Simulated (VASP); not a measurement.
Runs of VASP 6.6.1 on Re (an interface model). The cell holds a interface, 12 atoms: a = 2.776 Å, b = 2.776 Å, c = 26.852 Å, α = 90.00°, β = 90.00°, γ = 120.00°. The cell was built by a generator and needn't be a form met in nature.

```csv
task,level,spin,cell,k mesh,smearing,mesh quality,gap on the mesh (eV),pressure (GPa),largest force (eV/Å)
relaxation of cell and atoms,PBE,off,relaxed,19 × 19 × 3,methfessel-paxton 0.1 eV,not flagged,-,-0.2,0.01
single point,PBE,off,"R-3m, 14.95 Å³/atom",19 × 19 × 3,gaussian 0.6 eV,not flagged,none,0.9,(b)
single point,PBE,off,"R-3m, 14.95 Å³/atom",19 × 19 × 3,methfessel-paxton 0.1 eV,not flagged,none,-0.2,0.01
single point,PBE,off,"R-3m, 14.95 Å³/atom",6 × 6 × 1,methfessel-paxton 0.1 eV,coarse,none,0.2,(a)
single point,PBE,"non-collinear, zero start, SOC","R-3m, 14.95 Å³/atom",16 × 16 × 3,methfessel-paxton 0.1 eV,not flagged,-,0.5,0.02
single point,PBE+D3(BJ),off,"R-3m, 14.95 Å³/atom",19 × 19 × 3,methfessel-paxton 0.1 eV,not flagged,none,-7.4,0.01
single point,PBE,off,"R-3m, 14.95 Å³/atom",28 × 28 × 5,methfessel-paxton 0.1 eV,not flagged,none,-0.1,0.02
```

Alike in all rows: potentials or basis VASP PAW PBE potentials, release 64 (Re); cutoff (eV) 520.

Question: Estimate the missing entries.

Answer: (a) 0.23; (b) 0.04.

Caveats: some runs use coarse meshes; the bands computed are all filled at some k points, so no gap is given (some runs).

A k mesh can miss the band edges, and rows without SOC leave out spin-orbit coupling on Re.

A gap of «none» marks a metal or a gap under the smearing width.

Wall time of the runs with 12 atoms in the input: PBE+D3(BJ) single point, 4.1 min; PBE single point (4 runs), 31 s to 14 min each; PBE single point with spin-orbit coupling, 23 min; PBE cell relaxation, 26 min. They ran on 8 MPI ranks of Intel Xeon 6975P-C (Granite Rapids). Launch command of the longest: `mpirun -np 8 vasp_std > vasp.out`. This isn't a like-for-like benchmark. The hosts were shared, so the times are rough.

A closer look at the VASP input:

There is a warning in the output of one of the VASP runs behind these results (Re, PBE, 19×19×3 mesh):

```
Your highest band is occupied at some k-points! Unless you are
performing a calculation for an insulator or semiconductor, without
unoccupied bands, you have included TOO FEW BANDS!! Please increase
the parameter NBANDS in file INCAR to ensure that the highest band
is unoccupied at all k-points. It is always recommended to include
a few unoccupied bands to accelerate the convergence of
molecular-dynamics runs (even for insulators or semiconductors),
since the presence of unoccupied bands improves wavefunction
prediction and helps to suppress 'band-crossings'.
```

With 50 bands the highest one wasn't always empty. A run without an empty band can't tell whether further states should be occupied, and if they should, its results are off.

So the calculation was run again with this line in the INCAR, and nothing else changed:

```
NBANDS = 70
```

The warning no longer appears.

|  | first run | second run |
| --- | --- | --- |
| relaxed volume per atom (Å³) | 14.95 | 14.95 |

Here the values hardly move, which could only be known by checking. Both runs hold part of the cell fixed (LATTICE_CONSTRAINTS).

Both runs used VASP 6.6.1, the later one in a build with local bug fixes. The second took 6.7 h on one core of an Intel Xeon Platinum 8375C, on a shared host.
